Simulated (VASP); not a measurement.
# Cu2O (Pn-3m): band edges, masses and strain, part 8 of 8

Aim: the gap of Cu2O, the masses at its band edges and their response to strain. The start is a cell from a database of measured crystal structures.

VASP 6.6.1, plane waves and PAW; the level of theory is named at each step.

So far, least gap on mesh and path (eV): step 3 (bands on a dense mesh) 0.491; step 6 (bands on the mesh of the strain series) 0.491; step 8 (bands of the strained cell, strain hydrostatic -0.5 %) 0.525; step 10 (bands of the strained cell, strain hydrostatic 0.5 %) 0.457; step 14 (bands of the strained cell, strain along x 0.5 %) 0.475.

The database entry behind the starting cell differs from later determinations by our own check (0.1 to 0.3 % short, probably kX units), so it need not match the best structure at ambient conditions.

## 17. Bands with HSE06

This step: HSE06; plane waves and PAW (Cu, O) (VASP 6.6.1).

A quarter of screened exact exchange corrects much of the semilocal gap error; its cost forces a coarser mesh.

INCAR reads:

```
SYSTEM = Cu2O
PREC = Accurate
ENCUT = 520
EDIFF = 1E-06
NELM = 100
ISMEAR = 0
SIGMA = 0.02
LREAL = .FALSE.
ALGO = Normal
LHFCALC = .TRUE.
AEXX = 0.25
GGA = PE
HFSCREEN = 0.2
LASPH = .TRUE.
NBANDS = 34
PRECFOCK = Fast
LORBIT = 11
LWAVE = .FALSE.
LCHARG = .FALSE.
KPAR = 4
ISIF = 2
```

POSCAR reads:

```
Cu2O
1.0
    4.2600000000      0.0000000000      0.0000000000
    0.0000000000      4.2600000000      0.0000000000
    0.0000000000      0.0000000000      4.2600000000
Cu O
4 2
Direct
    0.2500000000      0.2500000000      0.2500000000
    0.2500000000      0.7500000000      0.7500000000
    0.7500000000      0.7500000000      0.2500000000
    0.7500000000      0.2500000000      0.7500000000
    0.0000000000      0.0000000000      0.0000000000
    0.5000000000      0.5000000000      0.5000000000
```

KPOINTS reads:

```
Automatic mesh
0
Gamma
4 4 4
0 0 0
```

KPOINTS_OPT reads:

```
Line mode
8
Line-mode
Reciprocal
  0.00000000   0.00000000   0.00000000 GAMMA
  0.00000000   0.50000000   0.00000000 X

  0.00000000   0.50000000   0.00000000 X
  0.50000000   0.50000000   0.00000000 M

  0.50000000   0.50000000   0.00000000 M
  0.00000000   0.00000000   0.00000000 GAMMA

  0.00000000   0.00000000   0.00000000 GAMMA
  0.50000000   0.50000000   0.50000000 R

  0.50000000   0.50000000   0.50000000 R
  0.00000000   0.50000000   0.00000000 X

  0.50000000   0.50000000   0.00000000 M
  0.50000000   0.50000000   0.50000000 R
```

The projector-augmented-wave data sets are Cu and O (PBE family, release 64).

The run starts from files that an earlier step left in the folder.

Launch:

```bash
> mpirun -np 4 vasp_std
```

Log:

```text
[banner, memory and clock lines left out]
running    4 mpi-ranks, on    1 nodes
 distrk:  each k-point on    1 cores,    4 groups
 distr:  one band on    1 cores,    1 groups

 POSCAR found type information on POSCAR CuO
 POSCAR found :  2 types and       6 ions
 LDA part: xc-table for (Slater+PW92), standard interpolation
 found WAVECAR, reading the header
 POSCAR, INCAR and KPOINTS ok, starting setup
 FFT: planning ... GRIDC
 FFT: planning ... GRID_SOFT
 FFT: planning ... GRID
 reading WAVECAR
 the WAVECAR file was read successfully
 initial charge from wavefunction
 entering main loop
       N       E                     dE             d eps       ncg     rms          rms(c)
DAV:   1    -0.319846882736E+02   -0.31985E+02   -0.29899E+00  1060   0.383E+01    0.391E+00
DAV:   2    -0.316694302839E+02    0.31526E+00   -0.20586E+00   850   0.318E+01    0.628E-01
DAV:   3    -0.317179551531E+02   -0.48525E-01   -0.85044E-02  1048   0.369E+00    0.614E-01
DAV:   4    -0.317116031617E+02    0.63520E-02   -0.46473E-02   836   0.478E+00    0.286E-01
DAV:   5    -0.317119655323E+02   -0.36237E-03   -0.35656E-03  1036   0.941E-01    0.173E-01
DAV:   6    -0.317117895127E+02    0.17602E-03   -0.10269E-03   952   0.654E-01    0.884E-02
DAV:   7    -0.317117595481E+02    0.29965E-04   -0.20456E-04   916   0.264E-01    0.505E-02
DAV:   8    -0.317117459439E+02    0.13604E-04   -0.30593E-05   984   0.105E-01    0.317E-02
DAV:   9    -0.317117424922E+02    0.34517E-05   -0.11198E-05   878   0.428E-02    0.200E-02
DAV:  10    -0.317117412550E+02    0.12372E-05   -0.59481E-07   370   0.156E-02    0.121E-02
DAV:  11    -0.317117408967E+02    0.35831E-06   -0.15573E-06   364   0.183E-02
   1 F= -.31711741E+02 E0= -.31711741E+02  d E =-.369543E-30
 Start KPOINTS_OPT (optional k-point list driver)
k-point batch [1-10\48]
       N       E                     dE             ncg
DAV:   1     0.597700436815E+04   -0.13711E+04      680
DAV:   2     0.468608385501E+03   -0.55084E+04      680
DAV:   3    -0.463155057518E+03   -0.93176E+03      918
DAV:   4    -0.554691792867E+03   -0.91537E+02     1012
DAV:   5    -0.557235679640E+03   -0.25439E+01     1038
DAV:   6    -0.557268202256E+03   -0.32523E-01     1048
DAV:   7    -0.557268502313E+03   -0.30006E-03     1032
DAV:   8    -0.557268506210E+03   -0.38977E-05      616
DAV:   9    -0.557268506379E+03   -0.16859E-06      544
[...]
k-point batch [41-48\48]
       N       E                     dE             ncg
DAV:   1     0.682637227976E+04   -0.10662E+05      544
DAV:   2     0.240477911941E+04   -0.44216E+04      546
DAV:   3     0.168900169929E+04   -0.71578E+03      706
DAV:   4     0.161443909900E+04   -0.74563E+02      800
DAV:   5     0.161187578736E+04   -0.25633E+01      732
DAV:   6     0.161183199148E+04   -0.43796E-01      708
DAV:   7     0.161183078974E+04   -0.12017E-02      714
DAV:   8     0.161183075766E+04   -0.32080E-04      582
DAV:   9     0.161183075702E+04   -0.63406E-06      418
```

It took 36 min on 4 MPI ranks of AMD EPYC 9R45, shared host; peak memory 1.3 GiB.

From OUTCAR (step 17):

```text
   k-points           NKPTS =     10   k-points in BZ     NKDIM =     64   number of bands    NBANDS=     34

   NELECT =      56.0000    total number of electrons

  exchange ACFDT corr.  =         0.00000000  see jH, gK, PRB 81, 115126

 E-fermi :   3.9168

 k-point     1 :       0.0000    0.0000    0.0000
  band No.  band energies     occupation
    ...
     24       1.4874      2.00000
     25       1.4874      2.00000
     26       3.7586      2.00000
     27       3.7586      2.00000
     28       3.7586      2.00000
     29       5.8008      0.00000
     30       6.2791      0.00000
     31       6.2791      0.00000
     32      13.8750      0.00000
     33      13.8750      0.00000
    ...

  Total        1.2637612      1.2637612      1.2637612      0.0000000     -0.0000000      0.0000000
  in kB       26.1906814     26.1906814     26.1906814      0.0000000     -0.0000000      0.0000000
  external PRESSURE =      26.1906814 kB  Pullay stress =       0.0000000 kB

 POSITION                                       TOTAL-FORCE (eV/Angst)
 -----------------------------------------------------------------------------------
      1.06500      1.06500      1.06500        -0.000000     -0.000000      0.000000
      1.06500      3.19500      3.19500        -0.000000     -0.000000      0.000000
      3.19500      3.19500      1.06500         0.000000      0.000000      0.000000
      3.19500      1.06500      3.19500        -0.000000     -0.000000     -0.000000
      0.00000      0.00000      0.00000        -0.000000     -0.000000      0.000000
      2.13000      2.13000      2.13000        -0.000000     -0.000000      0.000000
 -----------------------------------------------------------------------------------
    total drift:                                0.000010      0.000016      0.000011

  FREE ENERGIE OF THE ION-ELECTRON SYSTEM (eV)
  ---------------------------------------------------
  free  energy   TOTEN  =       -31.7117408967 eV

  energy  without entropy=      -31.7117408967  energy(sigma->0) =      -31.71174090

[... 8 parts as in an earlier step ...]

[... 8 further parts left out ...]
```

This step gave:

| Item | Value |
| --- | --- |
| SCF cycles | 11 |
| free energy (TOTEN) | -31.71 eV |
| Fermi energy | 3.917 eV |
| pressure | 2.619 GPa |
| least gap on mesh and path | 2.042 eV |
| least direct gap on mesh and path | 2.042 eV |

Electronic bands along the path, in eV, zero at the valence-band top; v1 is the highest filled band, c1 the lowest empty one:

```
          point     v4     v3     v2     v1    c1    c2    c3     c4
              Γ  -2.27   0.00   0.00   0.00  2.04  2.52  2.52  10.12
0.43 of the way  -2.27  -1.21  -0.10  -0.10  2.47  3.21  3.76   9.10
              X  -1.73  -1.73  -0.32  -0.32  3.85  3.85  5.67   5.67
0.57 of the way  -1.79  -1.79  -0.56  -0.56  3.72  3.72  5.48   5.48
              M  -1.76  -1.76  -0.70  -0.70  3.40  3.40  5.53   5.53
0.57 of the way  -2.11  -1.34  -0.56  -0.19  2.82  3.80  4.33   7.62
              Γ  -2.27   0.00   0.00   0.00  2.04  2.52  2.52  10.12
0.57 of the way  -1.79  -1.04  -1.04  -0.55  3.67  4.65  4.65   6.00
              R  -0.91  -0.77  -0.77  -0.77  3.86  3.86  3.86   6.83
0.57 of the way  -1.84  -1.57  -0.62  -0.56  3.84  4.37  4.68   6.14
              X  -1.73  -1.73  -0.32  -0.32  3.85  3.85  5.67   5.67
      jump to M  -1.76  -1.76  -0.70  -0.70  3.40  3.40  5.53   5.53
0.43 of the way  -1.36  -1.36  -0.76  -0.75  3.12  4.87  4.98   4.98
              R  -0.91  -0.77  -0.77  -0.77  3.86  3.86  3.86   6.83
```

Of the projections kept (Cu, O), the largest for each band there; the rest of the weight can lie on other orbitals:

```
point       v4       v3       v2       v1       c1       c2       c3       c4
    Γ  Cu 1.00  Cu 0.86  Cu 0.86  Cu 0.86  Cu 0.86  Cu 1.00  Cu 1.00  Cu 0.64
    X  Cu 0.79  Cu 0.79  Cu 0.86  Cu 0.86  Cu 0.65  Cu 0.65  Cu 1.00  Cu 1.00
    M  Cu 0.79  Cu 0.79  Cu 0.86  Cu 0.86  Cu 0.89  Cu 0.89  Cu 0.53  Cu 0.53
    Γ  Cu 1.00  Cu 0.86  Cu 0.86  Cu 0.86  Cu 0.86  Cu 1.00  Cu 1.00  Cu 0.64
    R  Cu 0.98  Cu 0.91  Cu 0.91  Cu 0.91  Cu 0.57  Cu 0.57  Cu 0.57  Cu 0.65
    X  Cu 0.79  Cu 0.79  Cu 0.86  Cu 0.86  Cu 0.65  Cu 0.65  Cu 1.00  Cu 1.00
```

At this level the gap is 2.04 eV.

On this path the gap is direct, 2.04 eV, with the valence top at Γ and the conduction bottom at Γ.

## 18. What came out

| Property | Result |
| --- | --- |
| gap, PBEsol | 0.491 eV |
| gap, HSE06 without spin-orbit coupling | 2.04 eV |
| electron masses, over the table's valid entries | 0.93 to 0.93 electron masses |
| hole masses, over the table's valid entries | 0.14 to 3.3 electron masses |
| mean electronic dielectric constant (mesh untested; at a direct gap this small it can come out too large) | 9.97 |

**Reading.** In this Pn-3m structure the PBEsol gap is 0.49 eV and direct. HSE06, on a coarser mesh, gives 2.04 eV, 1.55 eV more. The masses of the two step lengths differ by up to 2 %, so the edges with valid masses are near parabolic there; other directions were not tested. The valence top is degenerate by symmetry; spin-orbit coupling, left out here, would split off part of it and change the hole masses, little for light elements. The strain series leaves spin-orbit coupling out, which changes how the degenerate or nearly degenerate top splits under uniaxial strain, so those slopes would differ with it. Stretching all axes by 0.5 % moves the gap by -34 meV. Where a small direct gap sets a mass, a semilocal functional that makes the gap too small makes the mass too light; phonons, excitons and temperature are left out.

Computed beside measured:

| quantity | measured | PBEsol | HSE06 |
| --- | --- | --- | --- |
| band gap (direct gap) (eV) | 2.17 | 0.49 (-1.68 eV) | 2.04 (-0.13 eV) |

Measured values from arxiv:2103.03167 (2021).

**Verdict.** For the band gap, of the levels listed nearest comes HSE06 (-0.13 eV, good agreement) and farthest PBEsol (-1.68 eV, a clear miss). Zero-point and thermal motion shift the measured gap.

## A fault in the set-up: LASPH was left off and too coarse a k mesh for the dielectric tensor

The run discussed here is shown in an earlier part, not in this one.

The input of the phonon run of Cu2O at PBEsol doesn't set LASPH, which is off by default. Inside the PAW spheres, exchange and correlation then miss part of what the density's non-spherical shape contributes. That usually matters most for d and f shells, such as those of Cu, and VASP doesn't warn of it.

The dielectric tensor of the same run comes from a 6×6×6 mesh. It converges far more slowly with the k mesh than the energy does, because the transitions with the least energy weigh most and often lie in a small part of the zone. VASP doesn't warn of that, so only denser meshes can show it.

The rerun turns LASPH on and has a denser mesh (without the modes, to save time). Changes to INCAR:

```diff
-IBRION = 8
+LASPH = .TRUE.
```

KPOINTS:

```
Automatic mesh
0
Gamma
18 18 18
0 0 0
```

VASP rounds the bands to 36 for these ranks. The runs side by side:

| run | LASPH | k mesh | ε∞ xx | wall time |
| --- | --- | --- | --- | --- |
| first run | off | 6×6×6 | 9.969 | 3.1 min |
| the same again | off | 6×6×6 | 9.969 | 87 s |
| test | on | 9×9×9 | 9.402 | 1.8 min |
| test | on | 12×12×12 | 9.286 | 3.6 min |
| rerun | on | 18×18×18 | 9.247 | 8.7 min |

The last two rows agree within 0.039 in ε∞, so these results are converged in these settings to about that. The first run was on 4 MPI ranks of AMD EPYC 9R45 (Zen 5), shared host. The new runs used another build of VASP 6.6.1, on 16 MPI ranks of AMD EPYC (Zen 4) in a virtual machine, shared host.

ε∞ xx goes from 9.969 to 9.247 (-7.2 %). These values supersede the first ones. Other numbers and conclusions above still rest on the first settings, and may be off too.

[Lines on the potential files, build, host, timing and source positions are cut from VASP's logs without a mark.]

[Logs are printed without paths, hosts, clocks, repeated set-up lines and the standing remarks that a program may print on its own settings, such as how far it seeks lower states.]

[Hosts, paths, dates, database ids (printed as entryN), source tags and the programs' standing remarks are cut or masked in the printed files.]

[In band tables of VASP the shares of atoms and orbitals are scaled to a sum of 1 inside the atoms' spheres.]

[Gaps and slopes under strain along one axis are those of the sampled path and mesh points; where strain splits equal valleys, another of them can be the edge.]
